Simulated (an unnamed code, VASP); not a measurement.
## GaAs in two plane-wave programs

Wanted: the spread between two codes on one cell, functional and k mesh. The cell is taken from a series of runs on this material, whose earlier steps may have relaxed or scaled it; both programs get it as it stands.

Calculated with the unnamed code; plane waves, with VASP 6.6.1 beside it; zone-centre phonons at PBEsol.

**1. Set-up**

The structure is cubic, space group F-43m (No. 216). The conventional cell has a = 5.660 Å, b = 5.660 Å, c = 5.660 Å, α = 90.00°, β = 90.00°, γ = 90.00°. Nearest to As lie 4 Ga at 2.45 Å. Nearest to Ga lie 4 As at 2.45 Å. Farther neighbours are not listed.

**2. VASP: zone-centre phonons, PBEsol**

Second derivatives magnify differences that forces hide, and they need a tight electronic threshold.

Lines of VASP's logs that name or quote its potential files are left out.

File INCAR:

```
SYSTEM = GaAs
PREC = Accurate
ENCUT = 650
EDIFF = 1E-08
NELM = 100
ISMEAR = 0
SIGMA = 0.01
LREAL = .FALSE.
ALGO = Normal
GGA = PS
NBANDS = 15
LORBIT = 11
LWAVE = .FALSE.
LCHARG = .FALSE.
KPAR = 2
ISIF = 2
IBRION = 8
LEPSILON = .TRUE.
```

File POSCAR:

```
GaAs
1.0
    0.0000000000      2.8300768883      2.8300768883
    2.8300768883      0.0000000000      2.8300768883
    2.8300768883      2.8300768883      0.0000000000
As Ga
1 1
Direct
    0.7500000000      0.7500000000      0.7500000000
    0.0000000000      0.0000000000      0.0000000000
```

File KPOINTS:

```
Automatic mesh
0
Gamma
6 6 6
0 0 0
```

The projector-augmented-wave data sets are As_GW and Ga_d_GW (PBE family, release 64).

Launch:

```bash
mpirun -np 2 vasp_std
```

Numbers of over 12 decimals in the logs are rounded to 6 here.

The program printed:

```text
[banner, memory and clock lines left out]
running    2 mpi-ranks, on    1 nodes
 distrk:  each k-point on    1 cores,    2 groups
 distr:  one band on    1 cores,    1 groups

 POSCAR found type information on POSCAR AsGa
 POSCAR found :  2 types and       2 ions
|                                                                             |
|               ----> ADVICE to this user running VASP <----                  |
|                                                                             |
|     You enforced a specific xc type in the INCAR file but a different       |
|     [... a line on the potential file left out ...]
|     I HOPE YOU KNOW WHAT YOU ARE DOING!                                     |
|                                                                             |

 LDA part: xc-table for (Slater+PW92), standard interpolation
 POSCAR, INCAR and KPOINTS ok, starting setup
 FFT: planning ... GRIDC
 FFT: planning ... GRID_SOFT
 FFT: planning ... GRID
 WAVECAR not read
 entering main loop
       N       E                     dE             d eps       ncg     rms          rms(c)
DAV:   1     0.131350793729E+03    0.13135E+03   -0.11187E+04   512   0.177E+03
DAV:   2    -0.140035539539E+00   -0.13149E+03   -0.12735E+03   543   0.367E+02
DAV:   3    -0.886316403141E+01   -0.87231E+01   -0.86643E+01   634   0.947E+01
DAV:   4    -0.927454979278E+01   -0.41139E+00   -0.41127E+00   670   0.244E+01
DAV:   5    -0.927801840107E+01   -0.34686E-02   -0.34686E-02   649   0.160E+00    0.340E+00
DAV:   6    -0.910336547276E+01    0.17465E+00   -0.29981E-01   755   0.154E+01    0.184E+00
DAV:   7    -0.906844837184E+01    0.34917E-01   -0.62604E-02   753   0.244E+00    0.686E-01
DAV:   8    -0.906644273952E+01    0.20056E-02   -0.51146E-03   605   0.533E-01    0.122E-01
DAV:   9    -0.906651664023E+01   -0.73901E-04   -0.67345E-04   628   0.283E-01    0.300E-02
DAV:  10    -0.906658000911E+01   -0.63369E-04   -0.95755E-05   564   0.556E-02    0.565E-03
DAV:  11    -0.906658447616E+01   -0.44671E-05   -0.71661E-06   754   0.208E-02    0.300E-03
DAV:  12    -0.906658461829E+01   -0.14212E-06   -0.88401E-07   558   0.873E-03    0.365E-04
DAV:  13    -0.906658463674E+01   -0.18450E-07   -0.27579E-08   652   0.386E-03    0.181E-04
DAV:  14    -0.906658464957E+01   -0.12837E-07   -0.47502E-09   387   0.819E-04    0.670E-05
DAV:  15    -0.906658465460E+01   -0.50272E-08   -0.10299E-09   415   0.589E-04
   1 F= -.90665847E+01 E0= -.90665847E+01  d E =-.185841E-33
 Linear response reoptimize wavefunctions to high precision
DAV:   1    -0.906658465642E+01   -0.18254E-08   -0.33670E-10   373   0.217E-04
DAV:   2    -0.906658465649E+01   -0.65484E-10   -0.11309E-10   387   0.148E-04
 Linear response G [H, r] |phi>, progress :
  Direction:   1
       N       E                     dE             d eps       ncg     rms
RMM:   1    -0.396962865092E+02   -0.39696E+02    0.33002E+02   630   0.153E+02
RMM:   2    -0.613582870524E+02   -0.21662E+02   -0.28559E+00   844   0.503E+01
RMM:   3    -0.637428124160E+02   -0.23845E+01   -0.47546E+00   939   0.244E+01
[... 3 lines left out ...]
RMM:   7    -0.641228150483E+02   -0.38823E-02   -0.20584E-02  1004   0.933E-01
RMM:   8    -0.641235150753E+02   -0.70003E-03   -0.41583E-03   974   0.357E-01
RMM:   9    -0.641234765796E+02    0.38496E-04   -0.54820E-04  1003   0.161E-01
RMM:  10    -0.641235273410E+02   -0.50761E-04   -0.30235E-04   998   0.629E-02
RMM:  11    -0.641235140848E+02    0.13256E-04   -0.27324E-05   957   0.296E-02
RMM:  12    -0.641235094322E+02    0.46526E-05    0.47038E-05   907   0.144E-02
RMM:  13    -0.641235152497E+02   -0.58175E-05   -0.38694E-06   842   0.645E-03
RMM:  14    -0.641235157340E+02   -0.48429E-06   -0.74945E-06   817   0.398E-03
RMM:  15    -0.641235157190E+02    0.15006E-07   -0.71123E-06   791   0.275E-03
RMM:  16    -0.641235152317E+02    0.48729E-06   -0.22908E-06   737   0.239E-03
RMM:  17    -0.641235152599E+02   -0.28237E-07   -0.23247E-06   714   0.195E-03
RMM:  18    -0.641235152615E+02   -0.15994E-08   -0.10934E-06   689   0.200E-03
RMM:  19    -0.641235152925E+02   -0.30992E-07    0.25799E-06   664   0.190E-03
RMM:  20    -0.641235153158E+02   -0.23298E-07    0.69642E-05   653   0.192E-03
 Linear response G [H, r] |phi>, progress :
  Direction:   2
       N       E                     dE             d eps       ncg     rms
RMM:   1    -0.410842470052E+02   -0.41084E+02    0.27780E+02   631   0.150E+02
RMM:   2    -0.626061112069E+02   -0.21522E+02   -0.43752E+00   843   0.486E+01
RMM:   3    -0.646321938293E+02   -0.20261E+01   -0.32336E+00   938   0.234E+01
[...]
RMM:  13    -0.108112000885E+02    0.57324E-08    0.59437E-08   619   0.368E-04
 change of polarisation eV/A/(eV/A) component  2 :     3.025    21.622    -1.202
 dielectric tensor                  component  2 :    12.075    87.307    -4.799
 Linear response to external field (no local field effect), progress :
  Direction:   3
       N       E                     dE             d eps       ncg     rms          rms(c)
RMM:   1    -0.147304937288E+01   -0.14730E+01   -0.71005E+00   691   0.579E+00
[...]
RMM:   1    -0.209403136530E+01   -0.20940E+01   -0.95298E+00  1916   0.659E+00
RMM:   2    -0.100759278873E+02   -0.79819E+01    0.27290E+00  2469   0.208E+00    0.284E+00
RMM:   3    -0.103344880946E+02   -0.25856E+00   -0.95911E-02  2739   0.220E+00    0.165E+00
RMM:   4    -0.105287392491E+02   -0.19425E+00   -0.85645E-02  2623   0.238E+00    0.126E-01
RMM:   5    -0.105384082591E+02   -0.96690E-02   -0.96083E-03  2473   0.101E+00    0.457E-02
RMM:   6    -0.105507039260E+02   -0.12296E-01   -0.62465E-04  2664   0.449E-01    0.214E-02
RMM:   7    -0.105512650851E+02   -0.56116E-03   -0.21122E-04  2703   0.201E-01    0.478E-03
RMM:   8    -0.105516525799E+02   -0.38749E-03   -0.13602E-04  2786   0.100E-01    0.369E-03
RMM:   9    -0.105515469019E+02    0.10568E-03    0.18769E-05  2766   0.398E-02    0.121E-03
RMM:  10    -0.105515662725E+02   -0.19371E-04   -0.21143E-05  2740   0.154E-02    0.424E-04
RMM:  11    -0.105515818236E+02   -0.15551E-04    0.22253E-06  2775   0.688E-03    0.162E-04
RMM:  12    -0.105515771255E+02    0.46982E-05    0.63159E-06  2797   0.362E-03    0.101E-04
RMM:  13    -0.105515770551E+02    0.70335E-07   -0.24064E-07  2829   0.149E-03    0.177E-05
RMM:  14    -0.105515765506E+02    0.50449E-06    0.56123E-07  2751   0.652E-04    0.198E-05
RMM:  15    -0.105515759825E+02    0.56814E-06    0.10602E-06  2148   0.277E-04    0.818E-06
 change of polarisation eV/A/(eV/A) component  2 :     1.838    20.486     0.431
 dielectric tensor                  component  2 :     7.338    82.772     1.718
 Linear response to external field, progress :
  Direction:   3
       N       E                     dE             d eps       ncg     rms          rms(c)
RMM:   1    -0.209405343827E+01   -0.20941E+01   -0.95300E+00  1912   0.659E+00
RMM:   2    -0.100745016101E+02   -0.79804E+01    0.27434E+00  2469   0.208E+00    0.284E+00
RMM:   3    -0.103214338900E+02   -0.24693E+00    0.33778E-02  2738   0.220E+00    0.165E+00
RMM:   4    -0.105288637607E+02   -0.20743E+00   -0.86290E-02  2623   0.238E+00    0.126E-01
RMM:   5    -0.105384234905E+02   -0.95597E-02   -0.96392E-03  2479   0.101E+00    0.457E-02
RMM:   6    -0.105506515005E+02   -0.12228E-01   -0.62646E-04  2666   0.449E-01    0.215E-02
RMM:   7    -0.105512589467E+02   -0.60745E-03   -0.20597E-04  2698   0.201E-01    0.473E-03
RMM:   8    -0.105516556424E+02   -0.39670E-03   -0.16664E-04  2787   0.100E-01    0.369E-03
RMM:   9    -0.105515496844E+02    0.10596E-03    0.11649E-05  2768   0.408E-02    0.120E-03
RMM:  10    -0.105515670100E+02   -0.17326E-04   -0.19888E-05  2741   0.155E-02    0.425E-04
RMM:  11    -0.105515834368E+02   -0.16427E-04    0.44788E-06  2765   0.678E-03    0.163E-04
RMM:  12    -0.105515791991E+02    0.42376E-05    0.62518E-06  2801   0.362E-03    0.103E-04
RMM:  13    -0.105515785825E+02    0.61668E-06    0.97168E-07  2826   0.149E-03    0.175E-05
RMM:  14    -0.105515783895E+02    0.19298E-06    0.10534E-06  2739   0.654E-04    0.206E-05
RMM:  15    -0.105515779526E+02    0.43690E-06    0.10870E-06  2202   0.273E-04    0.925E-06
 change of polarisation eV/A/(eV/A) component  3 :     1.499     0.786    20.486
 dielectric tensor                  component  3 :     5.982     3.136    82.772
 Linear response DOF=           2
 Linear response progress:
  Degree of freedom:   1/  2
       N       E                     dE             d eps       ncg     rms          rms(c)
RMM:   1    -0.450639170134E-01   -0.45064E-01    0.34102E-02  3071   0.160E+00
RMM:   2    -0.415023142633E-01    0.35616E-02   -0.96071E-04  2535   0.737E-01    0.895E-02
RMM:   3    -0.422386463467E-01   -0.73633E-03   -0.19900E-03  2690   0.273E-01    0.473E-02
RMM:   4    -0.424589888796E-01   -0.22034E-03   -0.30654E-04  2791   0.129E-01    0.798E-03
RMM:   5    -0.424768033393E-01   -0.17814E-04   -0.38920E-05  2799   0.468E-02    0.275E-03
RMM:   6    -0.424575723976E-01    0.19231E-04   -0.56150E-06  2740   0.172E-02    0.896E-04
RMM:   7    -0.424522294682E-01    0.53429E-05   -0.60128E-07  2850   0.749E-03    0.289E-04
RMM:   8    -0.424535589967E-01   -0.13295E-05   -0.22612E-07  2699   0.255E-03    0.428E-05
RMM:   9    -0.424534639834E-01    0.95013E-07   -0.27959E-10  2827   0.945E-04    0.263E-05
RMM:  10    -0.424533298850E-01    0.13410E-06   -0.15608E-08  2799   0.422E-04    0.112E-05
RMM:  11    -0.424532782322E-01    0.51653E-07    0.26922E-08  2836   0.183E-04    0.202E-06
RMM:  12    -0.424532838133E-01   -0.55811E-08    0.27168E-08  2990   0.848E-05    0.104E-06
 first order change of Fermi-energy  -0.85660E-01
 force on displaced ion       1 direction 1 :  -9.225   0.000   0.000
 Born effective charge ion    1 direction 1 :  -3.252   0.000   0.000
 Linear response progress:
  Degree of freedom:   2/  2
       N       E                     dE             d eps       ncg     rms          rms(c)
RMM:   1    -0.499536727504E+00   -0.49954E+00   -0.20216E+00  1696   0.133E+01
RMM:   2    -0.497575544530E+00    0.19612E-02   -0.39121E-02  2333   0.309E+00    0.506E-02
RMM:   3    -0.499724233559E+00   -0.21487E-02   -0.14090E-02  2373   0.101E+00    0.339E-02
RMM:   4    -0.500375522062E+00   -0.65129E-03   -0.43779E-03  2462   0.467E-01    0.232E-02
RMM:   5    -0.500057629334E+00    0.31789E-03   -0.30309E-04  2461   0.206E-01    0.430E-03
RMM:   6    -0.500044344880E+00    0.13284E-04    0.11389E-05  2560   0.865E-02    0.178E-03
RMM:   7    -0.500057333009E+00   -0.12988E-04    0.48971E-06  2574   0.286E-02    0.814E-04
RMM:   8    -0.500065293628E+00   -0.79606E-05   -0.33764E-05  2635   0.148E-02    0.162E-04
RMM:   9    -0.500062616388E+00    0.26772E-05    0.28693E-06  2708   0.481E-03    0.130E-04
RMM:  10    -0.500063430959E+00   -0.81457E-06    0.25897E-06  2632   0.236E-03    0.451E-05
RMM:  11    -0.500063434856E+00   -0.38978E-08    0.50719E-07  2723   0.903E-04    0.142E-05
RMM:  12    -0.500063583787E+00   -0.14893E-06   -0.10305E-06  2811   0.394E-04    0.883E-06
RMM:  13    -0.500063479551E+00    0.10424E-06    0.21884E-07  2628   0.225E-04    0.246E-06
RMM:  14    -0.500063423714E+00    0.55837E-07    0.46723E-07  2714   0.145E-04    0.173E-06
RMM:  15    -0.500063467482E+00   -0.43768E-07   -0.73794E-08  3001   0.860E-05    0.111E-06
RMM:  16    -0.500063458576E+00    0.89053E-08    0.18284E-08  3001   0.586E-05    0.537E-07
 first order change of Fermi-energy   0.89400E-01
 force on displaced ion       2 direction 1 :  -9.225   0.000   0.000
 Born effective charge ion    2 direction 1 :   2.200   0.000   0.000
 Born effective charges drift removed
 Linear response finished
```

Hardware: 2 MPI ranks of Intel Xeon 6975P-C (Granite Rapids), shared host.

OUTCAR, selected parts (step 2):

```text
ion  position               nearest neighbor table
   1  0.750  0.750  0.750-   2 2.45   2 2.45   2 2.45   2 2.45
   2  0.000  0.000  0.000-   1 2.45   1 2.45   1 2.45   1 2.45

  LATTYP: Found a face centered cubic cell.
 ALAT       =     5.6601537766

 Subroutine GETGRP returns: Found 24 space group operations
 (whereof 24 operations were pure point group operations)

The static configuration has the point symmetry T_d .

 Found     16 irreducible k-points:

   k-points           NKPTS =     16   k-points in BZ     NKDIM =     16   number of bands    NBANDS=     15

   dimension x,y,z NGX =    36 NGY =   36 NGZ =   36
   dimension x,y,z NGXF=    72 NGYF=   72 NGZF=   72

   ENCUT  =  650.0 eV  47.77 Ry    6.91 a.u.   8.32  8.32  8.32*2*pi/ulx,y,z

   NELECT =      18.0000    total number of electrons

 k-points in reciprocal lattice and weights: Automatic mesh
   0.00000000  0.00000000  0.00000000       0.005
   0.16666667  0.00000000  0.00000000       0.037
   0.33333333  0.00000000  0.00000000       0.037
   0.50000000  0.00000000  0.00000000       0.019
   0.16666667  0.16666667  0.00000000       0.028
   0.33333333  0.16666667  0.00000000       0.111
   0.50000000  0.16666667  0.00000000       0.111
  -0.33333333  0.16666667  0.00000000       0.111
  -0.16666667  0.16666667  0.00000000       0.056
[...]
-0.33333333  0.33333333  0.16666667       0.111
  -0.33333333  0.50000000  0.16666667       0.056

 average (electrostatic) potential at core
       1 -50.3209       2 -66.3753

  Total       -0.0290235     -0.0290235     -0.0290235      0.0000000     -0.0000000     -0.0000000
  in kB       -1.0257352     -1.0257352     -1.0257352      0.0000000     -0.0000000     -0.0000000
  external PRESSURE =      -1.0257352 kB  Pullay stress =       0.0000000 kB

  energy-cutoff  :      650.00
  volume of cell :       45.33
      direct lattice vectors                 reciprocal lattice vectors
     0.000000000  2.830076888  2.830076888    -0.176673645  0.176673645  0.176673645
     2.830076888  0.000000000  2.830076888     0.176673645 -0.176673645  0.176673645
     2.830076888  2.830076888  0.000000000     0.176673645  0.176673645 -0.176673645

 POSITION                                       TOTAL-FORCE (eV/Angst)
 -----------------------------------------------------------------------------------
      4.24512      4.24512      4.24512         0.000000      0.000000      0.000000
      0.00000      0.00000      0.00000        -0.000000     -0.000000     -0.000000
 -----------------------------------------------------------------------------------
    total drift:                                0.000001      0.000001      0.000001

 MACROSCOPIC STATIC DIELECTRIC TENSOR (including local field effects in DFT)
 ------------------------------------------------------
          82.771719    -0.000000     0.000000
           0.000000    82.771719    -0.000000
           0.000000     0.000000    82.771719
 ------------------------------------------------------

 PIEZOELECTRIC TENSOR (including local field effects)  for field in x, y, z        (C/m^2)
          XX          YY          ZZ          XY          YZ          ZX
  --------------------------------------------------------------------------------
  x     0.00000     0.00000     0.00000     0.00000     1.49941     0.00000
  y    -0.00000     0.00000    -0.00000     0.00000     0.00000     1.49941
  z     0.00000    -0.00000     0.00000     1.49941     0.00000     0.00000

 BORN EFFECTIVE CHARGES (including local field effects) (in |e|, cummulative output)
 ---------------------------------------------------------------------------------
 ion    1
    1    -2.73314     0.00000     0.00000
    2     0.00000    -2.73314     0.00000
    3     0.00000    -0.00000    -2.73314
 ion    2
    1     2.73314    -0.00000    -0.00000
    2     0.00000     2.73314     0.00000
    3     0.00000     0.00000     2.73314

 Eigenvectors and eigenvalues of the dynamical matrix
 ----------------------------------------------------

   1 f  =    7.901079 THz    49.643944 2PiTHz  263.551632 cm-1    32.676223 meV
             X         Y         Z           dx          dy          dz
      4.245115  4.245115  4.245115     0.430359   -0.544818   -0.000000
      0.000000  0.000000  0.000000    -0.446109    0.564757    0.000000

   2 f  =    7.901079 THz    49.643944 2PiTHz  263.551632 cm-1    32.676223 meV
             X         Y         Z           dx          dy          dz
      4.245115  4.245115  4.245115     0.544818    0.430359    0.000000
      0.000000  0.000000  0.000000    -0.564757   -0.446109    0.000000

   3 f  =    7.901079 THz    49.643944 2PiTHz  263.551632 cm-1    32.676223 meV
             X         Y         Z           dx          dy          dz
      4.245115  4.245115  4.245115     0.000000    0.000000   -0.694288
      0.000000  0.000000  0.000000     0.000000    0.000000    0.719697

   4 f/i=    0.000059 THz     0.000368 2PiTHz    0.001956 cm-1     0.000242 meV
             X         Y         Z           dx          dy          dz
      4.245115  4.245115  4.245115    -0.131166   -0.707644   -0.000000
      0.000000  0.000000  0.000000    -0.126535   -0.682660    0.000000

   5 f/i=    0.000059 THz     0.000368 2PiTHz    0.001956 cm-1     0.000242 meV
             X         Y         Z           dx          dy          dz
      4.245115  4.245115  4.245115    -0.000000   -0.000000    0.719697
      0.000000  0.000000  0.000000     0.000000    0.000000    0.694288

   6 f/i=    0.000059 THz     0.000368 2PiTHz    0.001956 cm-1     0.000242 meV
             X         Y         Z           dx          dy          dz
      4.245115  4.245115  4.245115     0.707644   -0.131166    0.000000
      0.000000  0.000000  0.000000     0.682660   -0.126535    0.000000

 MACROSCOPIC STATIC DIELECTRIC TENSOR IONIC CONTRIBUTION
 ------------------------------------------------------
           3.232308    -0.000000    -0.000000
          -0.000000     3.232308     0.000000
          -0.000000     0.000000     3.232308
 ------------------------------------------------------

 ELASTIC MODULI CONTR FROM IONIC RELAXATION (kBar)
 Direction    XX          YY          ZZ          XY          YZ          ZX
 --------------------------------------------------------------------------------
 XX          -0.0000      0.0000      0.0000     -0.0000      0.0000      0.0000
 YY           0.0000     -0.0000      0.0000     -0.0000     -0.0000     -0.0000
 ZZ           0.0000      0.0000     -0.0000      0.0000     -0.0000      0.0000
 XY          -0.0000     -0.0000      0.0000   -180.9708     -0.0000      0.0000
 YZ           0.0000     -0.0000     -0.0000     -0.0000   -180.9708      0.0000
 ZX           0.0000     -0.0000      0.0000      0.0000      0.0000   -180.9708
 --------------------------------------------------------------------------------

 PIEZOELECTRIC TENSOR IONIC CONTR  for field in x, y, z        (C/m^2)
          XX          YY          ZZ          XY          YZ          ZX
  --------------------------------------------------------------------------------
  x     0.00000    -0.00000    -0.00000     0.00000    -0.71967     0.00000
  y     0.00000    -0.00000     0.00000     0.00000     0.00000    -0.71967
  z    -0.00000    -0.00000     0.00000    -0.71967    -0.00000    -0.00000
```

The gap is read on the k-mesh alone, so it is an upper bound where the band edges lie off the mesh. Energies printed during the response cycles are not total energies of the cell. With a direct gap this small, the dielectric response converges slowly with the mesh, so tensor and charges are uncertain; a mesh that holds the point of the least gap tends to give too large a tensor. The PAW data sets were made with PBE, which is usual practice but a small mismatch for other functionals.

**Rerun: too coarse a k mesh for the dielectric tensor**

The dielectric tensor of VASP's phonon run in step 2 comes from a 6×6×6 mesh. It converges far more slowly with the k mesh than the energy does, because the transitions with the least energy weigh most and often lie in a small part of the zone. VASP doesn't warn of that, so only denser meshes can show it.

The rerun has a denser mesh (without the modes, to save time). Changes to INCAR:

```diff
-KPAR = 2
-IBRION = 8
```

KPOINTS:

```
Automatic mesh
0
Gamma
48 48 48
0 0 0
```

VASP rounds the bands to 16 for these ranks. The runs side by side:

| run | k mesh | ε∞ xx | Born charge xx of the first As (e) | Born charge xx of the first Ga (e) |
| --- | --- | --- | --- | --- |
| first run | 6×6×6 | 82.772 | -2.733 | 2.733 |
| the same again | 6×6×6 | 82.772 | -2.733 | 2.733 |
| test | 9×9×9 | 33.571 | -2.263 | 2.263 |
| test | 12×12×12 | 21.883 | -2.162 | 2.162 |
| test | 18×18×18 | 16.155 | -2.122 | 2.122 |
| test | 24×24×24 | 14.898 | -2.115 | 2.115 |
| test | 36×36×36 | 14.351 | -2.113 | 2.113 |
| rerun | 48×48×48 | 14.255 | -2.112 | 2.112 |

The last two rows agree within 0.096 in ε∞ and 0.001 e, so these results are converged in this setting to about that. The first run was on 2 MPI ranks of Intel Xeon 6975P-C (Granite Rapids), shared host. The new runs used another build of VASP 6.6.1, and the rerun was on 4 MPI ranks of AMD EPYC (Zen 4) in a virtual machine, shared host.

ε∞ xx goes from 82.772 to 14.255 (-82.8 %), the Born charge xx of the first As goes from -2.733 to -2.112 e (-22.7 %) and the Born charge xx of the first Ga goes from 2.733 to 2.112 e (-22.7 %). These values supersede the first ones. Other numbers and conclusions that rest on the first run may be off too.

[end of part 1 of 2]

[Lines on the potential files, build, host, timing and source positions are cut from VASP's logs without a mark.]

[Logs are printed without paths, hosts, clocks, repeated set-up lines and the standing remarks that a program may print on its own settings, such as how far it seeks lower states.]

[Hosts, paths, dates, database ids (printed as entryN), source tags and the programs' standing remarks are cut or masked in the printed files.]
